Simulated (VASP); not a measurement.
# TiAl5 (P-6m2) in VASP: further runs, part 2 of 2

VASP 6.6.1. Earlier steps stand in the parts before.

### Step 5. Relaxation of cell and atoms, PBE

This run uses another cell than the first one, of 20.53 Å³/atom.

INCAR reads:

```
  ALGO = Normal
  EDIFF = 1E-6
  EDIFFG = -0.04
  ENCUT = 600
  GGA = PE
  IBRION = 2
  ISIF = 3
  ISMEAR = 0
  LASPH = T
  LCHARG = F
  LREAL = F
  LWAVE = F
  NELM = 80
  NSW = 90
  PREC = Accurate
  SIGMA = 0.1
```

KPOINTS reads:

```
k-points
0
Gamma
  6 6 1
```

POSCAR reads:

```
TiAl5
1.0
    3.0516859400      0.0000000000      0.0000000000
   -1.5258429700      2.6428375500      0.0000000000
    0.0000000000      0.0000000000     15.2702886800
Ti Al
1 5
Direct
    0.0000000000      0.0000000000      0.0000000000
    0.6666666700      0.3333333300      0.1697627500
    0.0000000000      0.0000000000      0.3333671700
    0.6666666700      0.3333333300      0.5000000000
    0.0000000000      0.0000000000      0.6666328300
    0.6666666700      0.3333333300      0.8302372500
```

Potentials or basis: VASP PAW PBE potentials, release 64 (Ti_sv, Al).

Started as:

```
$ cat potpaw_PBE.64/Ti_sv/POTCAR potpaw_PBE.64/Al/POTCAR > POTCAR
$ mpirun -np 1 vasp_std > vasp.out
```

OUTCAR:

```text
EDIFF = 1E-6
   EDIFFG = -0.04
   ENCUT = 600
   GGA = PE
   IBRION = 2
   ISIF = 3
   ISMEAR = 0
   LASPH = T
   LREAL = F
   NELM = 80
   NSW = 90
   PREC = Accurate

 ion  position               nearest neighbor table
   1  0.000  0.000  0.000-   2 3.13   6 3.13   2 3.13   6 3.13   2 3.13   6 3.13
   2  0.667  0.333  0.170-   3 3.06   3 3.06   3 3.06   1 3.13   1 3.13   1 3.13
   3  0.000  0.000  0.333-   2 3.06   2 3.06   2 3.06   4 3.09   4 3.09   4 3.09
   4  0.667  0.333  0.500-   3 3.09   5 3.09   3 3.09   5 3.09   3 3.09   5 3.09
   5  0.000  0.000  0.667-   6 3.06   6 3.06   6 3.06   4 3.09   4 3.09   4 3.09
   6  0.667  0.333  0.830-   5 3.06   5 3.06   5 3.06   1 3.13   1 3.13   1 3.13

  LATTYP: Found a hexagonal cell.
 ALAT       =     3.0516859400
 C/A-ratio  =     5.0038860421

  Lattice vectors:

 A1 = (   3.0516859400,   0.0000000000,   0.0000000000)
 A2 = (  -1.5258429700,   2.6428375500,   0.0000000000)
 A3 = (   0.0000000000,   0.0000000000,  15.2702886800)

Analysis of symmetry for initial positions (statically):
=====================================================================
 Subroutine PRICEL returns:
 Original cell was already a primitive cell.

 Routine SETGRP: Setting up the symmetry group for a
 hexagonal supercell.

 Subroutine GETGRP returns: Found 12 space group operations
 (whereof 12 operations were pure point group operations)
 out of a pool of 24 trial point group operations.

The static configuration has the point symmetry D_3h.

Analysis of symmetry for dynamics (positions and initial velocities):
=====================================================================
 Subroutine PRICEL returns:
 Original cell was already a primitive cell.

 Routine SETGRP: Setting up the symmetry group for a
 hexagonal supercell.

 Subroutine GETGRP returns: Found 12 space group operations
 (whereof 12 operations were pure point group operations)
 out of a pool of 24 trial point group operations.

The dynamic configuration has the point symmetry D_3h.

 Subroutine INISYM returns: Found 12 space group operations
 (whereof 12 operations are pure point group operations),
 and found     1 'primitive' translations

----------------------------------------------------------------------------------------

                                     Primitive cell

  volume of cell :     123.1566

  direct lattice vectors                    reciprocal lattice vectors
     3.051685940  0.000000000  0.000000000     0.327687717  0.189190592  0.000000000
    -1.525842970  2.642837550  0.000000000     0.000000000  0.378381184  0.000000000
     0.000000000  0.000000000 15.270288680     0.000000000  0.000000000  0.065486647

  length of vectors
     3.051685940  3.051685941 15.270288680     0.378381184  0.378381184  0.065486647

  position of ions in fractional coordinates (direct lattice)
     0.000000000  0.000000000  0.000000000
     0.666666670  0.333333330  0.169762750
     0.000000000  0.000000000  0.333367170
     0.666666670  0.333333330  0.500000000
     0.000000000  0.000000000  0.666632830
     0.666666670  0.333333330  0.830237250

  ion indices of the primitive-cell ions
   primitive index   ion index
                 1           1
                 2           2
                 3           3
                 4           4
                 5           5
                 6           6

----------------------------------------------------------------------------------------

 KPOINTS: k-points

Automatic generation of k-mesh.
 Grid dimensions read from file:
 generate k-points for:    6    6    1

 Generating k-lattice:

  Cartesian coordinates                     Fractional coordinates (reciprocal lattice)
     0.054614620  0.031531765  0.000000000     0.166666667 -0.000000000  0.000000000
     0.000000000  0.063063531  0.000000000     0.000000000  0.166666667  0.000000000
     0.000000000  0.000000000  0.065486647     0.000000000  0.000000000  1.000000000

  Length of vectors
     0.063063531  0.063063531  0.065486647

  Shift w.r.t. Gamma in fractional coordinates (k-lattice)
     0.000000000  0.000000000  0.000000000

 Subroutine IBZKPT returns following result:
 ===========================================

 Found      7 irreducible k-points:

 Following reciprocal coordinates:
            Coordinates               Weight
  0.000000  0.000000  0.000000      1.000000
  0.166667  0.000000  0.000000      6.000000
  0.333333  0.000000  0.000000      6.000000
  0.500000  0.000000  0.000000      3.000000
  0.166667  0.166667  0.000000      6.000000
  0.333333  0.166667  0.000000     12.000000
  0.333333  0.333333  0.000000      2.000000
   k-points           NKPTS =      7   k-points in BZ     NKDIM =      7   number of bands    NBANDS=     17
   number of dos      NEDOS =    301   number of ions     NIONS =      6
   total plane-waves  NPLWV =  72576
   dimension x,y,z NGX =    24 NGY =   24 NGZ =  126
   dimension x,y,z NGXF=    48 NGYF=   48 NGZF=  252
   ions per type =               1   5
   NGX,Y,Z   is equivalent  to a cutoff of  13.07, 13.07, 13.72 a.u.
   NGXF,Y,Z  is equivalent  to a cutoff of  26.15, 26.15, 27.43 a.u.
 SYSTEM =  unknown system
   PREC   = accura    normal or accurate (medium, high low for compatibility)
   ISTART =      0    job   : 0-new  1-cont  2-samecut
   ICHARG =      2    charge: 1-file 2-atom 10-const
   ISPIN  =      1    spin polarized calculation?
   LNONCOLLINEAR =      F non collinear calculations
   LSORBIT =      F    spin-orbit coupling
   LASPH  =      T    aspherical Exc in radial PAW
   ENCUT  =  600.0 eV  44.10 Ry    6.64 a.u.   6.09  6.09 30.50*2*pi/ulx,y,z
   NELM   =     80;   NELMIN=  2; NELMDL= -5     # of ELM steps
   EDIFF  = 0.1E-05   stopping-criterion for ELM
   LREAL  =      F    real-space projection
   EDIFFG = -.4E-01   stopping-criterion for IOM
   NSW    =     90    number of steps for IOM
   IBRION =      2    ionic relax: 0-MD 1-quasi-New 2-CG
   NFREE  =      1    steps in history (QN), initial steepest desc. (CG)
   ISIF   =      3    stress and relaxation
   ISYM   =      2    0-nonsym 1-usesym 2-fastsym
   POTIM  = 0.5000    time-step for ionic-motion
   TEBEG  =    0.0;   TEEND  =   0.0 temperature during run
   PSTRESS=    0.0 pullay stress
   NELECT =      27.0000    total number of electrons
   NUPDOWN=      -1.0000    fix difference up-down
   EMIN   =  10.00;   EMAX   =-10.00  energy-range for DOS
   EFERMI =   0.00;   METHOD = LEGACY
   ISMEAR =     0;   SIGMA  =   0.10  broadening in eV -4-tet -1-fermi 0-gaus
   EFERMI_NEDOS =   21; number of points for ismear=-14 and -15
   IALGO  =     38    algorithm
   IMIX   =      4    mixing-type and parameters
     AMIX     =   0.40;   BMIX     =  1.00
     AMIX_MAG =   1.60;   BMIX_MAG =  1.00
  volume/ion in A,a.u.               =      20.53       138.52
  Fermi-wavevector in a.u.,A,eV,Ry     =   0.987136  1.865416 13.258021  0.974437
  Thomas-Fermi vector in A             =   2.118568
   LORBIT       =      0    0 simple, 1 ext, 2 COOP (PROOUT), +10 PAW based schemes
   GGA     = PE    functional components
   LHFCALC =     F    Hartree Fock is set to
   AEXX    =    0.0000 exact exchange contribution
   IVDW    =     0    specifies the selected vdW correction
   LEPSILON=     F    determine dielectric tensor
   LRPA    =     F    only Hartree local field effects (RPA)
 conjugate gradient relaxation of ions
 non-spin polarized calculation
 Gauss-broadening in eV      SIGMA  =   0.10
  energy-cutoff  :      600.00
  volume of cell :      123.16
 maximum number of plane-waves:      4146
   NGX = 13   NGY = 13   NGZ = 61

--------------------------------------- Ionic step        1  -------------------------------------------

 number of electron      26.9999999 magnetization

 Free energy of the ion-electron system (eV)
  ---------------------------------------------------
  ext. energy  EPLUGINS =         0.00000000
  ---------------------------------------------------
  free energy    TOTEN  =       -26.00424238 eV

  energy without entropy =      -25.98774551  energy(sigma->0) =      -25.99599395

 E-fermi :   6.0227     XC(G=0):  -9.6439

 val. band max:        5.9561236041   @ k =   0.5000   0.0000   0.0000
 cond. band min:       6.0231864200   @ k =   0.3333   0.0000   0.0000
 fundamental gap:      0.0670628159
 Fermi energy:         6.0227052268

 k-point     1 :       0.0000    0.0000    0.0000
  band No.  band energies     occupation
      1     -51.1756      2.00000
      2     -27.5671      2.00000
      3     -27.1558      2.00000
      4     -27.1558      2.00000
      5      -3.5516      2.00000
      6      -3.0373      2.00000
[... 242 lines left out ...]
  FREE ENERGIE OF THE ION-ELECTRON SYSTEM (eV)
  ---------------------------------------------------
  free  energy   TOTEN  =       -27.1075453698 eV

  energy  without entropy=      -27.0937302207  energy(sigma->0) =      -27.10063780

[... ionic steps 4 to 8 ...]

--------------------------------------- Ionic step        9  -------------------------------------------

 number of electron      26.9999999 magnetization

------------------------ aborting loop because EDIFF is reached ----------------------------------------
[... 75 lines left out ...]
--------------------------------------- Ionic step       11  -------------------------------------------

 number of electron      26.9999999 magnetization

 Free energy of the ion-electron system (eV)
  ---------------------------------------------------
  ext. energy  EPLUGINS =         0.00000000
  ---------------------------------------------------
  free energy    TOTEN  =       -27.12477662 eV

  energy without entropy =      -27.10890331  energy(sigma->0) =      -27.11683996

 E-fermi :   8.1007     XC(G=0): -10.4193

 val. band max:        8.0873033536   @ k =   0.3333   0.0000   0.0000
 cond. band min:       8.1521226993   @ k =   0.3333   0.3333   0.0000
 fundamental gap:      0.0648193457
 Fermi energy:         8.1006611594

 k-point     1 :       0.0000    0.0000    0.0000
  band No.  band energies     occupation
      1     -48.6349      2.00000
      2     -25.0403      2.00000
      3     -24.5268      2.00000
      4     -24.5268      2.00000
      5      -2.8140      2.00000
      6      -2.2107      2.00000
[... 162 lines left out ...]
  FREE ENERGIE OF THE ION-ELECTRON SYSTEM (eV)
  ---------------------------------------------------
  free  energy   TOTEN  =       -27.1247766193 eV

  energy  without entropy=      -27.1089033104  energy(sigma->0) =      -27.11683996

 reached required accuracy - stopping structural energy minimisation
```

Wall time 5 min (1 thread of Intel Xeon 8259CL, shared host); peak memory 0.27 GiB.

Results:

```yaml
Free_energy: -27.1248 eV
Relaxed_volume: 16.64 Å³/atom
Relaxed_cell: a = 2.883 Å, b = 2.883 Å, c = 13.870 Å, α = 90.00°, β = 90.00°, γ = 120.00°
Space_group_after_relaxing_to_0.1_Å: P-6m2 (No. 187)
Energy_gained_by_relaxing: 186.8 meV/atom
Ionic_steps: 11
Pressure_after_relaxing: 0.0 GPa
Largest_force_after_relaxing: 0.017 eV/Å
Band_gap_on_the_k_mesh: zero (an odd number of electrons rules out a gap without spin polarisation)
```

Forces on the atoms (eV/Å):
```
Ti   0.000  0.000  0.000
Al   0.000  0.000 -0.001
Al   0.000  0.000 -0.017
Al   0.000  0.000  0.000
Al   0.000  0.000  0.017
Al   0.000  0.000  0.001
```

Step by step:
```tsv
step	energy change (eV)	largest force (eV/Å)	pressure (GPa)	volume (Å³)
1	0.0000	0.3025	-11.53	123.16
2	-1.1018	0.2191	0.85	98.63
3	-1.1033	0.2229	0.20	99.34
4	-1.1028	0.2253	-0.19	99.78
5	-1.1096	0.1740	-0.27	99.94
6	-1.1123	0.1082	-0.33	100.15
7	-1.1176	0.0861	0.09	99.68
8	-1.1188	0.0755	0.39	99.36
9	-1.1202	0.0400	-0.15	99.98
10	-1.1202	0.0457	-0.07	99.88
11	-1.1205	0.0175	-0.04	99.86
```

Final structure:
```yaml
crystal:
  lattice:
    - [2.88325, 0.00000, 0.00000]
    - [-1.44163, 2.49697, 0.00000]
    - [0.00000, 0.00000, 13.87008]
  atoms:
    - { symbol: Ti, position: [0.00000, 0.00000, 0.00000] }
    - { symbol: Al, position: [0.66667, 0.33333, 0.16522] }
    - { symbol: Al, position: [0.00000, 0.00000, 0.33025] }
    - { symbol: Al, position: [0.66667, 0.33333, 0.50000] }
    - { symbol: Al, position: [0.00000, 0.00000, 0.66975] }
    - { symbol: Al, position: [0.66667, 0.33333, 0.83478] }
```

Caveat: the k points lie up to 0.45 Å⁻¹ apart in the final cell, too coarse for converged energies and pressures of a metal; the volume moved by over 15 % at a fixed basis, so the end points are rough.

### Step 6. Relaxation of cell and atoms, PBE

INCAR reads:

```
SYSTEM = TiAl5
PREC = Accurate ; ENCUT = 600
EDIFF = 1E-6 ; ISMEAR = 0
SIGMA = 0.1 ; LREAL = .False.
LASPH = .True. ; NELM = 60
ALGO = Normal ; ISIF = 3
LWAVE = .False. ; LCHARG = .False.
GGA = PE ; IBRION = 2
NSW = 90 ; EDIFFG = -0.04
```

KPOINTS reads:

```
regular mesh
0
Gamma
  6 6 2
  0 0 0
```

POSCAR reads:

```
TiAl5
1.0
    2.8813866244      0.0000000000      0.0000000000
   -1.4406933122      2.4953540149      0.0000000000
    0.0000000000      0.0000000000     13.8892456798
Ti Al
1 5
Direct
    0.0000000000      0.0000000000      0.0000000000
    0.6666666667      0.3333333333      0.1651904066
    0.0000000000      0.0000000000      0.3294360820
    0.6666666667      0.3333333333      0.5000000000
    0.0000000000      0.0000000000      0.6705639180
    0.6666666667      0.3333333333      0.8348095934
```

Potentials or basis: VASP PAW PBE potentials, release 64 (Ti_sv, Al).

Started as:

```
$ cat potpaw_PBE.64/Ti_sv/POTCAR potpaw_PBE.64/Al/POTCAR > POTCAR
$ mpirun -np 1 vasp_std > vasp.out
```

Wall time 5.3 min (1 thread of Intel Xeon 8259CL, shared host); peak memory 0.26 GiB.

The run converged. Its results:

```
Free energy                           : -27.0825 eV
Relaxed volume                        : 16.71 Å³/atom
Relaxed cell                          : a = 2.874 Å, b = 2.874 Å, c = 14.017 Å, α = 90.00°, β = 90.00°, γ = 120.00°
Space group after relaxing (to 0.1 Å) : P-6m2 (No. 187)
Energy gained by relaxing             : 1.3 meV/atom
Ionic steps                           : 7
Pressure after relaxing               : -0.2 GPa
Largest force after relaxing          : 0.036 eV/Å
```

Forces on the atoms (eV/Å):
```
Ti   0.000  0.000  0.000
Al   0.000  0.000  0.032
Al   0.000  0.000 -0.036
Al   0.000  0.000  0.000
Al   0.000  0.000  0.036
Al   0.000  0.000 -0.032
```

Stress tensor (GPa, compression positive):
```
-0.22  0.00  0.00
 0.00 -0.22  0.00
 0.00  0.00 -0.06
```

The path:
```tsv
step	energy change (eV)	largest force (eV/Å)	pressure (GPa)	volume (Å³)
1	0.0000	0.1353	0.06	99.86
2	-0.0053	0.0937	-0.05	99.96
3	-0.0060	0.0778	-0.09	100.00
4	-0.0068	0.0508	0.06	99.86
5	-0.0072	0.0424	0.28	99.65
6	-0.0077	0.0402	0.14	99.84
7	-0.0078	0.0355	-0.16	100.26
```

Final structure:
```cif
data_structure
_symmetry_space_group_name_H-M 'P 1'
_symmetry_Int_Tables_number 1
_cell_length_a 2.8739
_cell_length_b 2.8739
_cell_length_c 14.0168
_cell_angle_alpha 90.000
_cell_angle_beta 90.000
_cell_angle_gamma 120.000
_cell_volume 100.26
loop_
_atom_site_label
_atom_site_type_symbol
_atom_site_fract_x
_atom_site_fract_y
_atom_site_fract_z
_atom_site_occupancy
Ti1 Ti 0.00000 0.00000 0.00000 1
Al1 Al 0.66667 0.33333 0.16285 1
Al2 Al 0.00000 0.00000 0.32863 1
Al3 Al 0.66667 0.33333 0.50000 1
Al4 Al 0.00000 0.00000 0.67137 1
Al5 Al 0.66667 0.33333 0.83715 1
```

Levels at points of the mesh, in eV from the Fermi level:
```
           k point  band 11  band 12  band 13  band 14  band 15  band 16
(0.00, 0.00, 0.00)    -3.24    -0.73     1.17     1.17     1.51     2.51
(0.50, 0.00, 0.00)    -2.93    -1.92    -1.83    -0.89    -0.39    -0.02
(0.00, 0.00, 0.50)    -1.95    -1.31     1.17     1.17     1.17     2.51
(0.50, 0.00, 0.50)    -2.68    -2.21    -1.65    -1.25    -0.04     0.57
```

Caveat: the k points lie up to 0.42 Å⁻¹ apart in the final cell; the highest band isn't always empty, so the run may have too few bands.

### Step 7. Overview

```csv
task,cell,k mesh,cutoff (eV),gap on the mesh (eV),pressure (GPa),relaxed volume (Å³/atom),largest force (eV/Å)
single point,"a = 2.881, b = 2.881, c = 13.889 Å, angles 90.0, 90.0, 120.0°, 6 atoms, atomic positions A",6 × 6 × 1,520,none,-0.1,-,0.01
single point,"a = 3.052, b = 3.052, c = 15.270 Å, angles 90.0, 90.0, 120.0°, 6 atoms, atomic positions B",6 × 6 × 1,520,none,-11.6,-,0.30
single point,"a = 2.871, b = 2.871, c = 14.027 Å, angles 90.0, 90.0, 120.0°, 6 atoms, atomic positions C",6 × 6 × 2,520,none,-0.1,-,-
relaxation of cell and atoms,"relaxed from a = 3.052, b = 3.052, c = 15.270 Å, angles 90.0, 90.0, 120.0°, 6 atoms, atomic positions B",6 × 6 × 1,600,none,0.0,16.64,0.02
relaxation of cell and atoms,"relaxed from a = 2.881, b = 2.881, c = 13.889 Å, angles 90.0, 90.0, 120.0°, 6 atoms, atomic positions A",6 × 6 × 2,600,-,-0.2,16.71,0.04
```

Alike in all rows: level PBE; potentials or basis VASP PAW PBE potentials, release 64 (Ti_sv, Al); no spin polarisation; smearing gaussian 0.1 eV.

Caveats: all runs use coarse meshes; the volume moved by over 15 % at a fixed basis, so the end points are rough (at least some runs); the highest band isn't always empty, so the run may have too few bands (at least some runs).

Total energies depend on the potentials used, so only differences within one code and one set of settings carry meaning.

The «fundamental gap» in VASP's log is the distance between the sampled levels on either side of the Fermi energy, which even a metal has on a finite mesh.

Refining the calculation:

The output of one of the VASP runs behind these results (TiAl5, PBE, 6×6×2 mesh) holds a warning:

```
Your highest band is occupied at some k-points! Unless you are
performing a calculation for an insulator or semiconductor, without
unoccupied bands, you have included TOO FEW BANDS!! Please increase
the parameter NBANDS in file INCAR to ensure that the highest band
is unoccupied at all k-points. It is always recommended to include
a few unoccupied bands to accelerate the convergence of
molecular-dynamics runs (even for insulators or semiconductors),
since the presence of unoccupied bands improves wavefunction
prediction and helps to suppress 'band-crossings'.
```

With 17 bands the highest one wasn't always empty. A run without an empty band can't tell whether further states should be occupied, and if they should, its results are off.

The run was repeated with this line in the INCAR, all else as before:

```
NBANDS = 24
```

The warning no longer appears.

|  | first run | second run |
| --- | --- | --- |
| energy per atom, σ → 0 (eV) | -4.5119 | -4.5119 |
| relaxed volume per atom (Å³) | 16.71 | 16.68 |
| relaxed length of the first cell vector (Å) | 2.874 | 2.872 |
| relaxed length of the third cell vector (Å) | 14.017 | 14.011 |

Here the values hardly move, which could only be known by checking.

Both runs used VASP 6.6.1, the later one in a build with local bug fixes. The second took 112 s on one core of an Intel Xeon 6975P-C, on a shared host.
